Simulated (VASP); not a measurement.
The system is PmTe.

```
Pm Te
1.0
     3.76291    0.00000    0.00000
     0.00000    3.76291    0.00000
     0.00000    0.00000    3.76291
Pm Te
1 1
Cartesian
  0.0000 0.0000 0.0000
  1.8815 1.8815 1.8815
```

The cell comes from a database or a generator and needn't be the stable form of this composition.

Base run:

* Program: VASP 6.6.1
* Functional: LDA
* Potentials or basis: VASP PAW PBE potentials, release 64 (Pm, Te)
* Cutoff: 520 eV
* k mesh: 5 × 5 × 5
* Occupations: gaussian, width 0.05 eV
* Spin: collinear spin, random start
* Starting moments: [-2.09, 0.0] μB
* Hubbard terms: Pm f U = 3 eV

Its results: pressure 3.9 GPa; net moment -4.87 μB per cell; site moments Pm -4.58; Te +0.05 μB.

The run is repeated on the same cell with these changes: hubbard terms from Pm f U = 3 eV to Pm f U = 2 eV; moments at the start from [-2.09, 0.0] to [-3.06, 0.0]. What comes out?

Pressure 3.3 GPa; net moment -4.87 μB per cell; site moments Pm -4.57; Te +0.06 μB.

Caveats: the magnetic or orbital state may not be the lowest; the PAW data sets were made with another functional, which shifts forces and pressure a little; the U is typed as a test and isn't derived for this compound.

Not every run made on this cell is shown here.

Cost: of two timed runs behind this (LDA+U single point; inputs of 2 atoms), the shorter took 38 s of wall time and the longer 46 s, on one MPI rank of Intel Xeon Platinum 8375C (Ice Lake). Launch command: `mpirun -np 1 vasp_std > vasp.out`. The hosts were shared with other jobs, which can slow a run.

Refining the calculation:

There is a warning in the output of one of the VASP runs behind these results (PmTe, LDA+U, 5×5×5 mesh):

```
Your highest band is occupied at some k-points! Unless you are
performing a calculation for an insulator or semiconductor, without
unoccupied bands, you have included TOO FEW BANDS!! Please increase
the parameter NBANDS in file INCAR to ensure that the highest band
is unoccupied at all k-points. It is always recommended to include
a few unoccupied bands to accelerate the convergence of
molecular-dynamics runs (even for insulators or semiconductors),
since the presence of unoccupied bands improves wavefunction
prediction and helps to suppress 'band-crossings'.
```

With 15 bands the highest one wasn't always empty. A run without an empty band can't tell whether further states should be occupied, and if they should, its results are off.

So the calculation was run again with this line in the INCAR, and nothing else changed:

```
NBANDS = 21
```

The warning no longer appears.

|  | first run | second run |
| --- | --- | --- |
| pressure (GPa) | 3.94 | 3.78 |
| size of the cell's net moment (μB) | 4.87 | 4.87 |

Here the values hardly move, which could only be known by checking.

Both runs used VASP 6.6.1, the later one in a build with local bug fixes. The second took 32 s on one core of an Intel Xeon Platinum 8375C, on a shared host.
